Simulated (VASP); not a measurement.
# Ti(0001) over its thickness, part 4 of 8 (continued)

Aim: follow surface energy, work function and relaxation of Ti(0001) with the number of layers.

VASP 6.6.1; PBE; plane waves and PAW (Ti).

So far. Step 8 (Surface relaxation, layers 6): The run ended after 12 ionic steps, 0.115 eV below its first step, once the forces on the free atoms met EDIFFG = -0.01. Step 9 (The vacuum level, layers 6): The vacuum level lies 4.37 eV above the Fermi level at the upper face; both faces agree, as the slab has next to no dipole.

## Step 11: The vacuum level, layers 7

Changes to INCAR since step 10:

```diff
@@ -16,7 +16,6 @@
 KPAR = 4
-IBRION = 2
-NSW = 50
-ISIF = 2
-EDIFFG = -0.01
-POTIM = 0.4
-MAXMIX = 40
+IDIPOL = 3
+LDIPOL = .TRUE.
+DIPOL = 0.5 0.5 0.5
+LVHAR = .TRUE.
+LVACPOTAV = .TRUE.
```

Input file POSCAR:

```
Ti
1.0
    2.9247316052      0.0000000000      0.0000000000
    1.4623658026      2.5328918694      0.0000000000
    0.0000000000      0.0000000000     28.8735369069
Ti
7
Direct
    0.0000000000      0.0000000000      0.2638475815
    0.6666666700      0.6666666700      0.3380560190
    0.0000000000      0.0000000000      0.4206002623
    0.6666666700      0.6666666700      0.5000000000
    0.0000000000      0.0000000000      0.5793997377
    0.6666666700      0.6666666700      0.6619439810
    0.0000000000      0.0000000000      0.7361524185
```

KPOINTS is that of step 10.

Run with:

```sh
> mpirun -np 4 vasp_std
```

The log of the run:

```text
[... set-up lines as in an earlier step ...]
 entering main loop
       N       E                     dE             d eps       ncg     rms          rms(c)
DAV:   1     0.976038882575E+02    0.97604E+02   -0.68878E+03  1134   0.730E+02
DAV:   2    -0.461974685995E+02   -0.14380E+03   -0.13586E+03  1238   0.191E+02
DAV:   3    -0.608202370785E+02   -0.14623E+02   -0.13657E+02  1663   0.597E+01
DAV:   4    -0.616304102456E+02   -0.81017E+00   -0.78078E+00  1876   0.152E+01
[...]
RMM:  60    -0.524220405176E+02   -0.12609E-05   -0.12401E-05   344   0.104E-02    0.314E-03
RMM:  61    -0.524220375092E+02    0.30084E-05    0.30097E-05   637   0.112E-02    0.364E-03
RMM:  62    -0.524220383078E+02   -0.79860E-06   -0.77334E-06   357   0.103E-02
 [... a notice as in an earlier step ...]

   1 F= -.52422038E+02 E0= -.52422780E+02  d E =0.222509E-02
```

The job ended after 80 s (4 MPI ranks; peak memory 0.74 GiB).

Parts of OUTCAR (step 11):

```text
  Total       -0.3835500     -0.3835500      0.0533814      0.0000000     -0.0000000     -0.0000000
  in kB       -2.8729625     -2.8729625      0.3998504      0.0000000     -0.0000000     -0.0000000
  external PRESSURE =      -1.7820249 kB  Pullay stress =       0.0000000 kB

 POSITION                                       TOTAL-FORCE (eV/Angst)
 -----------------------------------------------------------------------------------
      0.00000      0.00000      7.61821         0.000000      0.000000     -0.004179
      2.92473      1.68859      9.76087        -0.000000     -0.000000      0.002745
      0.00000      0.00000     12.14422         0.000000      0.000000     -0.009466
      2.92473      1.68859     14.43677         0.000000      0.000000      0.000000
      0.00000      0.00000     16.72932         0.000000      0.000000      0.009466
      2.92473      1.68859     19.11266        -0.000000      0.000000     -0.002745
      0.00000      0.00000     21.25532         0.000000      0.000000      0.004179
 -----------------------------------------------------------------------------------
    total drift:                                0.000001      0.000000      0.000000

  FREE ENERGIE OF THE ION-ELECTRON SYSTEM (eV)
  ---------------------------------------------------
  free  energy   TOTEN  =       -52.4220383078 eV

  energy  without entropy=      -52.4242633973  energy(sigma->0) =      -52.42278000

[... 2 parts as in an earlier step ...]

[... 1 further part left out ...]
[key lines of the parts left out:]
E-fermi :  -0.0417
```

This run ends 0.107 eV above the last step of the relaxation at the same geometry, so it did not reach the same electronic state, and its levels are doubtful.

The vacuum level lies 4.39 eV above the Fermi level at the upper face; both faces agree, as the slab has next to no dipole.

The program found no field-free point at its default tolerance, but its printed level agrees with the flat part of the planar average.

## Step 12: Surface relaxation, layers 8

System of this step: Ti(0001). The cell holds 8 atoms: 8 Ti. Its edges and angles: a = 2.925 Å, b = 2.925 Å, c = 31.186 Å, α = 90.0°, β = 90.0°, γ = 60.0°. It derives from Ti. 8 layers of hcp Ti, cut at this functional's lattice. Vacuum lies along c.

Input file INCAR:

```
SYSTEM = Ti
PREC = Normal
ENCUT = 320
EDIFF = 1E-06
NELM = 120
ISMEAR = 1
SIGMA = 0.15
LREAL = .FALSE.
ALGO = Fast
GGA = PE
NBANDS = 24
LASPH = .TRUE.
LORBIT = 11
LWAVE = .FALSE.
LCHARG = .FALSE.
KPAR = 4
IBRION = 2
NSW = 50
ISIF = 2
EDIFFG = -0.01
POTIM = 0.4
MAXMIX = 40
```

Input file POSCAR:

```
Ti
1.0
    2.9247316052      0.0000000000      0.0000000000
    1.4623658026      2.5328918694      0.0000000000
    0.0000000000      0.0000000000     31.1857930580
Ti
8
Direct
    0.6666666700      0.6666666700      0.2404941200
    0.0000000000      0.0000000000      0.3146386600
    0.6666666700      0.6666666700      0.3887832000
    0.0000000000      0.0000000000      0.4629277300
    0.6666666700      0.6666666700      0.5370722700
    0.0000000000      0.0000000000      0.6112168000
    0.6666666700      0.6666666700      0.6853613400
    0.0000000000      0.0000000000      0.7595058800
```

KPOINTS is that of step 11.

Run with:

```sh
> mpirun -np 4 vasp_std
```

The log of the run:

```text
[banner, memory and clock lines left out]
running    4 mpi-ranks, on    1 nodes
[...]
LDA part: xc-table for (Slater+PW92), standard interpolation
 POSCAR, INCAR and KPOINTS ok, starting setup
[...]
entering main loop
       N       E                     dE             d eps       ncg     rms          rms(c)
DAV:   1     0.108365045217E+03    0.10837E+03   -0.77987E+03  1296   0.739E+02
DAV:   2    -0.544803692023E+02   -0.16285E+03   -0.15194E+03  1480   0.194E+02
DAV:   3    -0.702556210935E+02   -0.15775E+02   -0.14757E+02  1984   0.600E+01
DAV:   4    -0.709663889247E+02   -0.71077E+00   -0.69728E+00  2040   0.140E+01
[...]
RMM:   8    -0.602341124020E+02    0.40352E+02   -0.32259E+01  1384   0.348E+01    0.914E+00
RMM:   9    -0.604437528980E+02   -0.20964E+00   -0.14721E+01  1543   0.141E+01    0.643E+00
RMM:  10    -0.636910253786E+02   -0.32473E+01   -0.24475E+01  1921   0.201E+01    0.794E+00
[... 100 further cycles ...]
[...]
[... a notice as in an earlier step ...]

   1 F= -.60149375E+02 E0= -.60149547E+02  d E =-.601494E+02
[... from here on, the cycles between the ionic steps are left out ...]
   2 F= -.60218506E+02 E0= -.60219560E+02  d E =-.691312E-01
   3 F= -.60282546E+02 E0= -.60283271E+02  d E =-.133171E+00
   4 F= -.60283168E+02 E0= -.60283886E+02  d E =-.133793E+00
   5 F= -.60283213E+02 E0= -.60283932E+02  d E =-.133838E+00
   6 F= -.60283944E+02 E0= -.60284626E+02  d E =-.731519E-03
   7 F= -.60284934E+02 E0= -.60285517E+02  d E =-.172136E-02
   8 F= -.60285112E+02 E0= -.60285705E+02  d E =-.177477E-03
   9 F= -.60285465E+02 E0= -.60286098E+02  d E =-.530637E-03
  10 F= -.60285362E+02 E0= -.60286101E+02  d E =-.427777E-03
  11 F= -.60285553E+02 E0= -.60286222E+02  d E =-.618968E-03
  12 F= -.60285650E+02 E0= -.60286328E+02  d E =-.968095E-04
  13 F= -.60285903E+02 E0= -.60286610E+02  d E =-.350148E-03
  14 F= -.60286234E+02 E0= -.60286999E+02  d E =-.680846E-03
  15 F= -.60286176E+02 E0= -.60287066E+02  d E =-.622545E-03
  16 F= -.60286326E+02 E0= -.60287138E+02  d E =-.772490E-03
  17 F= -.60286327E+02 E0= -.60287145E+02  d E =-.774079E-03
  18 F= -.60286378E+02 E0= -.60287201E+02  d E =-.504217E-04
  19 F= -.60286418E+02 E0= -.60287254E+02  d E =-.910811E-04
[...]
reached required accuracy - stopping structural energy minimisation
```

Wall time 7.5 min (4 MPI ranks); peak memory 0.83 GiB; 30 min of CPU time.

Parts of OUTCAR (step 12):

```text
  Total       -0.4226623     -0.4226623     -0.0054862      0.0000000      0.0000000      0.0000000
  in kB       -2.9311944     -2.9311944     -0.0380472      0.0000000      0.0000000      0.0000000
  external PRESSURE =      -1.9668120 kB  Pullay stress =       0.0000000 kB

 POSITION                                       TOTAL-FORCE (eV/Angst)
 -----------------------------------------------------------------------------------
      2.92473      1.68859      7.62354        -0.000000     -0.000000     -0.001716
      0.00000      0.00000      9.76499         0.000000      0.000000      0.000670
      2.92473      1.68859     12.14377        -0.000000      0.000000     -0.001208
      2.92473      0.00000     14.43884         0.000000     -0.000000      0.000773
      2.92473      1.68859     16.74696        -0.000000      0.000000     -0.000773
      0.00000      0.00000     19.04203         0.000000     -0.000000      0.001208
      2.92473      1.68859     21.42080        -0.000000     -0.000000     -0.000670
      0.00000      0.00000     23.56226        -0.000000      0.000000      0.001716
 -----------------------------------------------------------------------------------
    total drift:                                0.000001      0.000001     -0.000044

  FREE ENERGIE OF THE ION-ELECTRON SYSTEM (eV)
  ---------------------------------------------------
  free  energy   TOTEN  =       -60.2864183636 eV

  energy  without entropy=      -60.2889253232  energy(sigma->0) =      -60.28725402

[... 1 part as in an earlier step ...]

[... 3 further parts left out ...]
[key lines of the parts left out:]
E-fermi :   0.1805
```

In some ionic steps the electronic loop met its limit (NELM), so the energies of those steps, and differences from them, are uncertain.

The run ended after 19 ionic steps, 0.137 eV below its first step, once the forces on the free atoms met EDIFFG = -0.01.

The program warns that the highest band is occupied in this run, so too few bands may distort its numbers.

## Step 13: The vacuum level, layers 8

Changes to INCAR since step 12:

```diff
@@ -16,7 +16,6 @@
 KPAR = 4
-IBRION = 2
-NSW = 50
-ISIF = 2
-EDIFFG = -0.01
-POTIM = 0.4
-MAXMIX = 40
+IDIPOL = 3
+LDIPOL = .TRUE.
+DIPOL = 0.5 0.5 0.5
+LVHAR = .TRUE.
+LVACPOTAV = .TRUE.
```

Input file POSCAR:

```
Ti
1.0
    2.9247316052      0.0000000000      0.0000000000
    1.4623658026      2.5328918694      0.0000000000
    0.0000000000      0.0000000000     31.1857930580
Ti
8
Direct
    0.6666666700      0.6666666700      0.2444553961
    0.0000000000      0.0000000000      0.3131230405
    0.6666666700      0.6666666700      0.3894006124
    0.0000000000      0.0000000000      0.4629940199
    0.6666666700      0.6666666700      0.5370059801
    0.0000000000      0.0000000000      0.6105993876
    0.6666666700      0.6666666700      0.6868769595
    0.0000000000      0.0000000000      0.7555446039
```

KPOINTS is that of step 12.

Run with:

```sh
> mpirun -np 4 vasp_std
```

The log of the run:

```text
[... set-up lines as in an earlier step ...]
 entering main loop
       N       E                     dE             d eps       ncg     rms          rms(c)
DAV:   1     0.110762417801E+03    0.11076E+03   -0.78287E+03  1296   0.740E+02
DAV:   2    -0.531423874470E+02   -0.16390E+03   -0.15344E+03  1464   0.194E+02
DAV:   3    -0.696917919865E+02   -0.16549E+02   -0.15446E+02  1952   0.602E+01
DAV:   4    -0.705126427245E+02   -0.82085E+00   -0.80316E+00  2096   0.148E+01
[...]
RMM:  41    -0.601016028383E+02    0.23908E-05    0.25146E-05   689   0.163E-02    0.204E-03
RMM:  42    -0.601016396552E+02   -0.36817E-04   -0.36762E-04   744   0.162E-02    0.219E-03
RMM:  43    -0.601016391163E+02    0.53898E-06    0.64060E-06   688   0.159E-02
 [... a notice as in an earlier step ...]

   1 F= -.60101639E+02 E0= -.60102450E+02  d E =0.243288E-02
```

The job ended after 76 s (4 MPI ranks; peak memory 0.81 GiB).

Parts of OUTCAR (step 13):

```text
  Total       -0.3123587     -0.3123587      0.2708000     -0.0000000      0.0000000     -0.0000000
  in kB       -2.1662309     -2.1662309      1.8780183     -0.0000000      0.0000000     -0.0000000
  external PRESSURE =      -0.8181478 kB  Pullay stress =       0.0000000 kB

 POSITION                                       TOTAL-FORCE (eV/Angst)
 -----------------------------------------------------------------------------------
      2.92473      1.68859      7.62354        -0.000000     -0.000000     -0.032596
      0.00000      0.00000      9.76499         0.000000     -0.000000      0.039298
      2.92473      1.68859     12.14377         0.000000      0.000000     -0.041083
      0.00000      0.00000     14.43884         0.000000      0.000000      0.032740
      2.92473      1.68859     16.74696        -0.000000      0.000000     -0.032740
      0.00000      0.00000     19.04203        -0.000000     -0.000000      0.041083
      2.92473      1.68859     21.42080        -0.000000      0.000000     -0.039298
      0.00000      0.00000     23.56226         0.000000      0.000000      0.032596
 -----------------------------------------------------------------------------------
    total drift:                                0.000001      0.000001     -0.000121

  FREE ENERGIE OF THE ION-ELECTRON SYSTEM (eV)
  ---------------------------------------------------
  free  energy   TOTEN  =       -60.1016391163 eV

  energy  without entropy=      -60.1040719975  energy(sigma->0) =      -60.10245008

[... 2 parts as in an earlier step ...]

[... 1 further part left out ...]
[key lines of the parts left out:]
E-fermi :   0.2031
```

This run ends 0.185 eV above the last step of the relaxation at the same geometry, so it did not reach the same electronic state, and its levels are doubtful.

The vacuum level lies 4.38 eV above the Fermi level at the upper face; both faces agree, as the slab has next to no dipole.

The program found no field-free point at its default tolerance, but its printed level agrees with the flat part of the planar average.

## A check: too few bands

Step 10, named below, is in an earlier part.

The log of the relaxation in step 10 has this warning:

```text
|               ----> ADVICE to this user running VASP <----                  |
|     Your highest band is occupied at some k-points! Unless you are          |
|     performing a calculation for an insulator or semiconductor, without     |
|     unoccupied bands, you have included TOO FEW BANDS!! Please increase     |
|     the parameter NBANDS in file INCAR to ensure that the highest band      |
|     is unoccupied at all k-points. It is always recommended to include      |
|     a few unoccupied bands to accelerate the convergence of                 |
|     molecular-dynamics runs (even for insulators or semiconductors),        |
|     since the presence of unoccupied bands improves wavefunction            |
|     prediction and helps to suppress 'band-crossings'.                      |
```

With 21 bands, the top one holds electrons at some k points. With no empty band above it, the run can't tell whether further states should hold some too. If they should, the Fermi level and all that follows from it are off.

The rerun has more bands. Changes to INCAR:

```diff
-NBANDS = 21
+NBANDS = 40
```

Before and after:

| run | bands | energy (eV) | Fermi energy (eV) | wall time |
| --- | --- | --- | --- | --- |
| first run | 21 | -52.5294 | -0.058 | 5.2 min |
| the same again | 21 | -52.5294 | -0.058 | 4 min |
| test | 32 | -52.5294 | -0.057 | 3 min |
| rerun | 40 | -52.5294 | -0.058 | 3.2 min |

The last step of the series changes these results by at most 0.001 eV, which is about how well the rerun is converged in this setting. The warning on the bands is gone from the rerun's log. The first run was on 4 MPI ranks of Intel Xeon Platinum 8259CL at 2.50GHz (Skylake/Cascade Lake), shared host. The new runs used another build of VASP 6.6.1, on 4 MPI ranks of AMD EPYC (Zen 3) in a virtual machine, shared host.

The tabulated results hardly change.

## A check: too few bands

The run discussed here is shown in an earlier part, not in this one.

The log of the work-function run of Ti at PBE with 6 atoms has this warning:

```text
|               ----> ADVICE to this user running VASP <----                  |
|     Your highest band is occupied at some k-points! Unless you are          |
|     performing a calculation for an insulator or semiconductor, without     |
|     unoccupied bands, you have included TOO FEW BANDS!! Please increase     |
|     the parameter NBANDS in file INCAR to ensure that the highest band      |
|     is unoccupied at all k-points. It is always recommended to include      |
|     a few unoccupied bands to accelerate the convergence of                 |
|     molecular-dynamics runs (even for insulators or semiconductors),        |
|     since the presence of unoccupied bands improves wavefunction            |
|     prediction and helps to suppress 'band-crossings'.                      |
```

With 18 bands, the top one holds electrons at some k points. With no empty band above it, the run can't tell whether further states should hold some too. If they should, the Fermi level and all that follows from it are off.

The log of the same run has this warning:

```text
|     Did not find any points to average over, which means that no vacuum     |
|     field-free region was found. Please increase the size of  your cell     |
|     in the dimension of the dipole correction to obtain accurate            |
|     workfunction values.                                                    |
```

Levels are measured from the potential in the vacuum, so it has to be flat there. Widening the vacuum shows whether it was wide enough.

The rerun has more bands and has 16 Å more vacuum, with the slab unchanged. Changes to INCAR:

```diff
-NBANDS = 18
+NBANDS = 40
```

The runs of the test:

| run | bands | cell height (Å) | work function, upper face (eV) | wall time |
| --- | --- | --- | --- | --- |
| first run | 18 | 26.6 | 4.368 | 55 s |
| the same again | 18 | 26.6 | 4.368 | 44 s |
| test | 32 | 34.6 | 4.382 | 44 s |
| rerun | 40 | 42.6 | 4.382 | 47 s |

The last two rows agree within 0.001 eV, so these results are converged in these settings to about that. The warning on the bands is gone from the rerun's log. The warning on the vacuum is gone from the rerun's log. The first run was on 4 MPI ranks of Intel Xeon Platinum 8259CL at 2.50GHz (Skylake/Cascade Lake), shared host. The new runs used another build of VASP 6.6.1, on 4 MPI ranks of AMD EPYC (Zen 4) in a virtual machine, shared host.

The work function at the upper face goes from 4.368 to 4.382 eV (+0.3 %). The other numbers above are still those of the first settings.

[end of part 4 of 8]

[Lines on the potential files, build, host, timing and source positions are cut from VASP's logs without a mark.]

[Logs are printed without paths, hosts, clocks, repeated set-up lines and the standing remarks that a program may print on its own settings, such as how far it seeks lower states.]

[Hosts, paths, dates, database ids (printed as entryN), source tags and the programs' standing remarks are cut or masked in the printed files.]

[Runs that stopped without an error message from VASP are left out.]

[In band tables of VASP the shares of atoms and orbitals are scaled to a sum of 1 inside the atoms' spheres.]
